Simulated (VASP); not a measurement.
# Si8N (P6/mmm) in VASP: notebook

Runs on Si8N. Level: PBE. Tasks: relaxation of cell and atoms, single point.

Everything below comes from runs of VASP 6.6.1. Logs are shortened: lines on timing, memory, paths and dates and some standing lists are left out, and cuts for length are marked.

## (1) The cell of the first run

The structure is hexagonal, space group P6/mmm (No. 191). The conventional cell has a = 7.926 Å, b = 7.926 Å, c = 2.981 Å, α = 90.00°, β = 90.00°, γ = 120.00°. Within 3.0 Å of Si (site symmetry mm2) lie 5 Si at 2.27 to 2.98 Å and 2 N at 2.71 Å. Si (site symmetry -6m2) has 5 Si at 2.31 to 2.98 Å within 3.1 Å. N (site symmetry 6/mmm) has 12 Si at 2.71 Å and 2 N at 2.98 Å within 3.6 Å.

The cell was built from a structure type or drawn by symmetry, and may not be a known phase.

## (2) Relaxation of cell and atoms, PBE

Input file INCAR:

```
SYSTEM = Si8N
ALGO = Normal ; EDIFF = 1E-7
EDIFFG = -0.04 ; ENCUT = 600
GGA = PE ; IBRION = 2
ISIF = 3 ; ISMEAR = 0
LASPH = .True. ; LCHARG = .False.
LREAL = .False. ; LWAVE = .False.
NELM = 60 ; NSW = 90
PREC = Accurate ; SIGMA = 0.1
```

Input file KPOINTS:

```
k-points
0
Gamma
  3 3 6
  0 0 0
```

Input file POSCAR:

```
Si8N
1.0
    7.9261672706      0.0000000000      0.0000000000
   -3.9630836353      6.8642622110      0.0000000000
    0.0000000000      0.0000000000      2.9807355841
Si N
8 1
Direct
    0.8349819069      0.1650180931      0.0000000000
    0.8349819069      0.6699638138      0.0000000000
    0.3300361862      0.1650180931      0.0000000000
    0.1650180931      0.8349819069      0.0000000000
    0.1650180931      0.3300361862      0.0000000000
    0.6699638138      0.8349819069      0.0000000000
    0.3333333333      0.6666666667      0.0000000000
    0.6666666667      0.3333333333      0.0000000000
    0.0000000000      0.0000000000      0.5000000000
```

Potentials or basis: VASP PAW PBE potentials, release 64 (Si, N).

The run is started by

```console
> cat potpaw_PBE.64/Si/POTCAR potpaw_PBE.64/N/POTCAR > POTCAR
> mpirun -np 1 vasp_std > vasp.out
```

OUTCAR:

```text
SYSTEM = Si8N
   EDIFF = 1E-7
   EDIFFG = -0.04
   ENCUT = 600
   GGA = PE
   IBRION = 2
   ISIF = 3
   ISMEAR = 0
   LASPH = .True.
   LREAL = .False.
   NELM = 60
   NSW = 90
   PREC = Accurate

 ion  position               nearest neighbor table
   1  0.835  0.165  0.000-   5 2.27   6 2.27   8 2.31
   2  0.835  0.670  0.000-   6 2.27   4 2.27   8 2.31
   3  0.330  0.165  0.000-   5 2.27   4 2.27   8 2.31
   4  0.165  0.835  0.000-   2 2.27   3 2.27   7 2.31
   5  0.165  0.330  0.000-   3 2.27   1 2.27   7 2.31
   6  0.670  0.835  0.000-   2 2.27   1 2.27   7 2.31
   7  0.333  0.667  0.000-   4 2.31   6 2.31   5 2.31
   8  0.667  0.333  0.000-   1 2.31   3 2.31   2 2.31
   9  0.000  0.000  0.500-

  LATTYP: Found a hexagonal cell.
 ALAT       =     7.9261672706
 C/A-ratio  =     0.3760626646

  Lattice vectors:

 A1 = (   7.9261672706,   0.0000000000,   0.0000000000)
 A2 = (  -3.9630836353,   6.8642622110,   0.0000000000)
 A3 = (   0.0000000000,   0.0000000000,   2.9807355841)

Analysis of symmetry for initial positions (statically):
=====================================================================
 Subroutine PRICEL returns:
 Original cell was already a primitive cell.

 Routine SETGRP: Setting up the symmetry group for a
 hexagonal supercell.

 Subroutine GETGRP returns: Found 24 space group operations
 (whereof 24 operations were pure point group operations)
 out of a pool of 24 trial point group operations.

The static configuration has the point symmetry D_6h.

Analysis of symmetry for dynamics (positions and initial velocities):
=====================================================================
 Subroutine PRICEL returns:
 Original cell was already a primitive cell.

 Routine SETGRP: Setting up the symmetry group for a
 hexagonal supercell.

 Subroutine GETGRP returns: Found 24 space group operations
 (whereof 24 operations were pure point group operations)
 out of a pool of 24 trial point group operations.

The dynamic configuration has the point symmetry D_6h.

 Subroutine INISYM returns: Found 24 space group operations
 (whereof 24 operations are pure point group operations),
 and found     1 'primitive' translations

----------------------------------------------------------------------------------------

                                     Primitive cell

  volume of cell :     162.1737

  direct lattice vectors                    reciprocal lattice vectors
     7.926167271  0.000000000  0.000000000     0.126164383  0.072841040  0.000000000
    -3.963083635  6.864262211  0.000000000     0.000000000  0.145682081  0.000000000
     0.000000000  0.000000000  2.980735584     0.000000000  0.000000000  0.335487658

  length of vectors
     7.926167271  7.926167271  2.980735584     0.145682081  0.145682081  0.335487658

  position of ions in fractional coordinates (direct lattice)
     0.834981907  0.165018093  0.000000000
     0.834981907  0.669963814  0.000000000
     0.330036186  0.165018093  0.000000000
     0.165018093  0.834981907  0.000000000
     0.165018093  0.330036186  0.000000000
     0.669963814  0.834981907  0.000000000
     0.333333333  0.666666667  0.000000000
     0.666666667  0.333333333  0.000000000
     0.000000000  0.000000000  0.500000000

  ion indices of the primitive-cell ions
   primitive index   ion index
                 1           1
                 2           2
                 3           3
                 4           4
                 5           5
                 6           6
                 7           7
                 8           8
                 9           9

----------------------------------------------------------------------------------------

 KPOINTS: k-points

Automatic generation of k-mesh.
 Grid dimensions read from file:
 generate k-points for:    3    3    6

 Generating k-lattice:

  Cartesian coordinates                     Fractional coordinates (reciprocal lattice)
     0.042054794  0.024280347  0.000000000     0.333333333  0.000000000  0.000000000
     0.000000000  0.048560694  0.000000000     0.000000000  0.333333333  0.000000000
     0.000000000  0.000000000  0.055914610     0.000000000  0.000000000  0.166666667

  Length of vectors
     0.048560694  0.048560694  0.055914610

  Shift w.r.t. Gamma in fractional coordinates (k-lattice)
     0.000000000  0.000000000  0.000000000

 Subroutine IBZKPT returns following result:
 ===========================================

 Found     12 irreducible k-points:

 Following reciprocal coordinates:
            Coordinates               Weight
  0.000000  0.000000  0.000000      1.000000
  0.333333 -0.000000  0.000000      6.000000
  0.333333  0.333333  0.000000      2.000000
  0.000000  0.000000  0.166667      2.000000
  0.333333 -0.000000  0.166667     12.000000
  0.333333  0.333333  0.166667      4.000000
  0.000000  0.000000  0.333333      2.000000
  0.333333 -0.000000  0.333333     12.000000
  0.333333  0.333333  0.333333      4.000000
  0.000000  0.000000  0.500000      1.000000
  0.333333 -0.000000  0.500000      6.000000
  0.333333  0.333333  0.500000      2.000000
   k-points           NKPTS =     12   k-points in BZ     NKDIM =     12   number of bands    NBANDS=     23
   number of dos      NEDOS =    301   number of ions     NIONS =      9
   total plane-waves  NPLWV =  98304
   dimension x,y,z NGX =    64 NGY =   64 NGZ =   24
   dimension x,y,z NGXF=   128 NGYF=  128 NGZF=   48
   ions per type =               8   1
   NGX,Y,Z   is equivalent  to a cutoff of  13.42, 13.42, 13.39 a.u.
   NGXF,Y,Z  is equivalent  to a cutoff of  26.85, 26.85, 26.77 a.u.
 SYSTEM =  Si8N
   PREC   = accura    normal or accurate (medium, high low for compatibility)
   ISTART =      0    job   : 0-new  1-cont  2-samecut
   ICHARG =      2    charge: 1-file 2-atom 10-const
   ISPIN  =      1    spin polarized calculation?
   LNONCOLLINEAR =      F non collinear calculations
   LSORBIT =      F    spin-orbit coupling
   LASPH  =      T    aspherical Exc in radial PAW
   ENCUT  =  600.0 eV  44.10 Ry    6.64 a.u.  15.83 15.83  5.95*2*pi/ulx,y,z
   NELM   =     60;   NELMIN=  2; NELMDL= -5     # of ELM steps
   EDIFF  = 0.1E-06   stopping-criterion for ELM
   LREAL  =      F    real-space projection
   EDIFFG = -.4E-01   stopping-criterion for IOM
   NSW    =     90    number of steps for IOM
   IBRION =      2    ionic relax: 0-MD 1-quasi-New 2-CG
   NFREE  =      1    steps in history (QN), initial steepest desc. (CG)
   ISIF   =      3    stress and relaxation
   ISYM   =      2    0-nonsym 1-usesym 2-fastsym
   POTIM  = 0.5000    time-step for ionic-motion
   TEBEG  =    0.0;   TEEND  =   0.0 temperature during run
   PSTRESS=    0.0 pullay stress
   NELECT =      37.0000    total number of electrons
   NUPDOWN=      -1.0000    fix difference up-down
   EMIN   =  10.00;   EMAX   =-10.00  energy-range for DOS
   EFERMI =   0.00;   METHOD = LEGACY
   ISMEAR =     0;   SIGMA  =   0.10  broadening in eV -4-tet -1-fermi 0-gaus
   EFERMI_NEDOS =   21; number of points for ismear=-14 and -15
   IALGO  =     38    algorithm
   IMIX   =      4    mixing-type and parameters
     AMIX     =   0.40;   BMIX     =  1.00
     AMIX_MAG =   1.60;   BMIX_MAG =  1.00
  volume/ion in A,a.u.               =      18.02       121.60
  Fermi-wavevector in a.u.,A,eV,Ry     =   1.000342  1.890373 13.615137  1.000684
  Thomas-Fermi vector in A             =   2.132692
   LORBIT       =      0    0 simple, 1 ext, 2 COOP (PROOUT), +10 PAW based schemes
   GGA     = PE    functional components
   LHFCALC =     F    Hartree Fock is set to
   AEXX    =    0.0000 exact exchange contribution
   IVDW    =     0    specifies the selected vdW correction
   LEPSILON=     F    determine dielectric tensor
   LRPA    =     F    only Hartree local field effects (RPA)
 conjugate gradient relaxation of ions
 non-spin polarized calculation
 Gauss-broadening in eV      SIGMA  =   0.10
  energy-cutoff  :      600.00
  volume of cell :      162.17
 maximum number of plane-waves:      5451
 NGX is ok and might be reduce to    64
   NGX = 31   NGY = 31   NGZ = 11

--------------------------------------- Ionic step        1  -------------------------------------------

 number of electron      37.0000001 magnetization

 Free energy of the ion-electron system (eV)
  ---------------------------------------------------
  ext. energy  EPLUGINS =         0.00000000
  ---------------------------------------------------
  free energy    TOTEN  =       -44.14390899 eV

  energy without entropy =      -44.11913354  energy(sigma->0) =      -44.13152126

------------------------ aborting loop because EDIFF is reached ----------------------------------------

  FORCE on cell =-STRESS in cart. coord.  units (eV):
  Direction    XX          YY          ZZ          XY          YZ          ZX
  --------------------------------------------------------------------------------------
  -------------------------------------------------------------------------------------
  Total        3.5554684      3.5554684     -7.1611133      0.0000000      0.0000000      0.0000000
  in kB       35.1258510     35.1258510    -70.7474147      0.0000000      0.0000000      0.0000000
  external PRESSURE =      -0.1652375 kB  Pullay stress =       0.0000000 kB
[... 200 lines left out ...]
  energy  without entropy=      -44.6644617025  energy(sigma->0) =      -44.67502523

--------------------------------------- Ionic step        6  -------------------------------------------

 number of electron      37.0000000 magnetization

 E-fermi :   6.8031     XC(G=0): -10.0590

 val. band max:        6.7966212583   @ k =   0.3333  -0.0000   0.1667
 cond. band min:       6.8818168502   @ k =   0.3333  -0.0000   0.3333
 fundamental gap:      0.0851955919
 Fermi energy:         6.8030707530

 k-point     1 :       0.0000    0.0000    0.0000
  band No.  band energies     occupation
      1      -8.1161      2.00000
      2      -4.7511      2.00000
      3      -4.2633      2.00000
      4      -4.2633      2.00000
      5      -3.6264      2.00000
      6      -2.1349      2.00000
[... 427 lines left out ...]
  energy  without entropy=      -44.7564361013  energy(sigma->0) =      -44.77159601

--------------------------------------- Ionic step        9  -------------------------------------------

 number of electron      37.0000000 magnetization

 Free energy of the ion-electron system (eV)
  ---------------------------------------------------
  ext. energy  EPLUGINS =         0.00000000
  ---------------------------------------------------
  free energy    TOTEN  =       -44.78784230 eV

  energy without entropy =      -44.75627834  energy(sigma->0) =      -44.77206032

 E-fermi :   6.6710     XC(G=0):  -9.9954

 val. band max:        6.6555357704   @ k =   0.3333  -0.0000   0.3333
 cond. band min:       6.7415616550   @ k =   0.3333  -0.0000   0.1667
 fundamental gap:      0.0860258846
 Fermi energy:         6.6710395282

 k-point     1 :       0.0000    0.0000    0.0000
  band No.  band energies     occupation
      1      -8.0295      2.00000
      2      -4.8282      2.00000
      3      -4.1985      2.00000
      4      -4.1985      2.00000
      5      -3.7203      2.00000
      6      -2.1460      2.00000
[... 337 lines left out ...]
  FREE ENERGIE OF THE ION-ELECTRON SYSTEM (eV)
  ---------------------------------------------------
  free  energy   TOTEN  =       -44.7878423019 eV

  energy  without entropy=      -44.7562783362  energy(sigma->0) =      -44.77206032

 reached required accuracy - stopping structural energy minimisation
```

It took 11 min on 1 thread of Intel Xeon 8259CL, shared host; peak memory 0.33 GiB.

Results:

```yaml
Free_energy: -44.7878 eV
Relaxed_volume: 17.17 Å³/atom
Relaxed_cell: a = 8.178 Å, b = 8.178 Å, c = 2.668 Å, α = 90.00°, β = 90.00°, γ = 120.00°
Space_group_after_relaxing_to_0.1_Å: P6/mmm (No. 191)
Energy_gained_by_relaxing: 71.5 meV/atom
Ionic_steps: 9
Pressure_after_relaxing: 0.1 GPa
Largest_force_after_relaxing: 0.004 eV/Å
```

Forces in eV/Å, atoms in the order of the input:
```
Si  -0.003  0.002  0.000
Si   0.000 -0.004  0.000
Si   0.003  0.002  0.000
Si   0.003 -0.002  0.000
Si   0.000  0.004  0.000
Si  -0.003 -0.002  0.000
Si   0.000  0.000  0.000
Si   0.000  0.000  0.000
N    0.000  0.000  0.000
```

The path:
| step | energy change (eV) | largest force (eV/Å) | pressure (GPa) | volume (Å³) |
| --- | --- | --- | --- | --- |
| 1 | 0.0000 | 0.3515 | -0.02 | 162.17 |
| 2 | -0.3595 | 0.0116 | -2.14 | 161.95 |
| 3 | -0.5105 | 0.3507 | -2.71 | 161.50 |
| 4 | -0.3766 | 0.4123 | -2.22 | 159.86 |
| 5 | -0.5417 | 0.4148 | -2.81 | 161.14 |
| 6 | -0.5915 | 0.2596 | 1.41 | 152.05 |
| 7 | -0.6163 | 0.3023 | -0.26 | 155.28 |
| 8 | -0.6428 | 0.0634 | 0.00 | 154.67 |
| 9 | -0.6439 | 0.0039 | 0.07 | 154.52 |

Final structure:
```
CELL_PARAMETERS angstrom
8.17772 0.00000 0.00000
-4.08886 7.08211 0.00000
0.00000 0.00000 2.66802
ATOMIC_POSITIONS crystal
Si 0.83558 0.16442 0.00000
Si 0.83558 0.67116 0.00000
Si 0.32884 0.16442 0.00000
Si 0.16442 0.83558 0.00000
Si 0.16442 0.32884 0.00000
Si 0.67116 0.83558 0.00000
Si 0.33333 0.66667 0.00000
Si 0.66667 0.33333 0.00000
N 0.00000 0.00000 0.50000
```

Caveat: the highest band isn't always empty, so the run may have too few bands.

## (3) Single point, PBE

This run uses another cell than the first one, of 17.16 Å³/atom.

Input file INCAR:

```
PREC = Accurate
ENCUT = 520
EDIFF = 1E-6
ISMEAR = 0
SIGMA = 0.1
LREAL = F
LASPH = T
NELM = 80
ALGO = Normal
ISIF = 2
LWAVE = F
LCHARG = F
GGA = PE
NBANDS = 28
```

Input file KPOINTS:

```
regular mesh
0
Gamma
  6 6 14
```

Input file POSCAR:

```
Si8N
1.0
    8.1926129303      0.0000000000      0.0000000000
   -4.0963064651      7.0950109210      0.0000000000
    0.0000000000      0.0000000000      2.6577154459
Si N
8 1
Direct
    0.8351340502      0.1648659498      0.0000000000
    0.8351340502      0.6702681005      0.0000000000
    0.3297318995      0.1648659498      0.0000000000
    0.1648659498      0.8351340502      0.0000000000
    0.1648659498      0.3297318995      0.0000000000
    0.6702681005      0.8351340502      0.0000000000
    0.3333333333      0.6666666667      0.0000000000
    0.6666666667      0.3333333333      0.0000000000
    0.0000000000      0.0000000000      0.5000000000
```

Potentials or basis: VASP PAW PBE potentials, release 64 (Si, N).

The run is started by

```console
> cat potpaw_PBE.64/Si/POTCAR potpaw_PBE.64/N/POTCAR > POTCAR
> mpirun -np 1 vasp_std > vasp.out
```

It took 6.4 min on 1 thread of Intel Xeon 8259CL, shared host; peak memory 0.37 GiB.

Results (log left out):

```
Free energy            : -44.6773 eV
Pressure               : -0.1 GPa
Largest force          : 0.004 eV/Å
Band gap on the k mesh : zero (an odd number of electrons rules out a gap without spin polarisation)
```

Forces on the atoms (eV/Å):
```
Si   0.003 -0.002  0.000
Si   0.000  0.004  0.000
Si  -0.003 -0.002  0.000
Si  -0.003  0.002  0.000
Si   0.000 -0.004  0.000
Si   0.003  0.002  0.000
Si   0.000  0.000  0.000
Si   0.000  0.000  0.000
N    0.000  0.000  0.000
```

Stress tensor (GPa, compression positive):
```
-0.15  0.00  0.00
 0.00 -0.15  0.00
 0.00  0.00 -0.05
```

Levels at points of the mesh, in eV from the Fermi level:
```tsv
k point	band 15	band 16	band 17	band 18	band 19	band 20	band 21	band 22
(0.00, 0.00, 0.00)	-1.22	-1.22	-0.94	-0.94	0.61	0.76	3.46	3.46
(0.50, 0.00, 0.00)	-0.19	-0.17	0.29	0.61	1.64	2.25	2.30	2.45
(0.00, 0.00, 0.50)	-2.04	-1.71	-1.33	-1.27	-1.27	-0.49	-0.49	-0.21
(0.50, 0.00, 0.50)	-2.71	-2.44	-2.11	-0.94	-0.90	-0.79	-0.72	-0.61
```

A second look at the settings:

There is a warning in the output of one of the VASP runs behind these results (Si8N, PBE, 3×3×6 mesh):

```
Your highest band is occupied at some k-points! Unless you are
performing a calculation for an insulator or semiconductor, without
unoccupied bands, you have included TOO FEW BANDS!! Please increase
the parameter NBANDS in file INCAR to ensure that the highest band
is unoccupied at all k-points. It is always recommended to include
a few unoccupied bands to accelerate the convergence of
molecular-dynamics runs (even for insulators or semiconductors),
since the presence of unoccupied bands improves wavefunction
prediction and helps to suppress 'band-crossings'.
```

With 23 bands the highest one wasn't always empty. A run without an empty band can't tell whether further states should be occupied, and if they should, its results are off.

The run was repeated with this line in the INCAR, all else as before:

```
NBANDS = 33
```

The warning no longer appears.

|  | first run | second run |
| --- | --- | --- |
| energy per atom, σ → 0 (eV) | -4.9747 | -4.9747 |
| relaxed volume per atom (Å³) | 17.17 | 17.17 |
| relaxed length of the first cell vector (Å) | 8.178 | 8.178 |
| relaxed length of the third cell vector (Å) | 2.668 | 2.668 |

Here the values hardly move, which could only be known by checking.

Both runs used VASP 6.6.1, the later one in a build with local bug fixes. The second took 7.1 min on one core of an Intel Xeon Platinum 8375C, on a shared host.
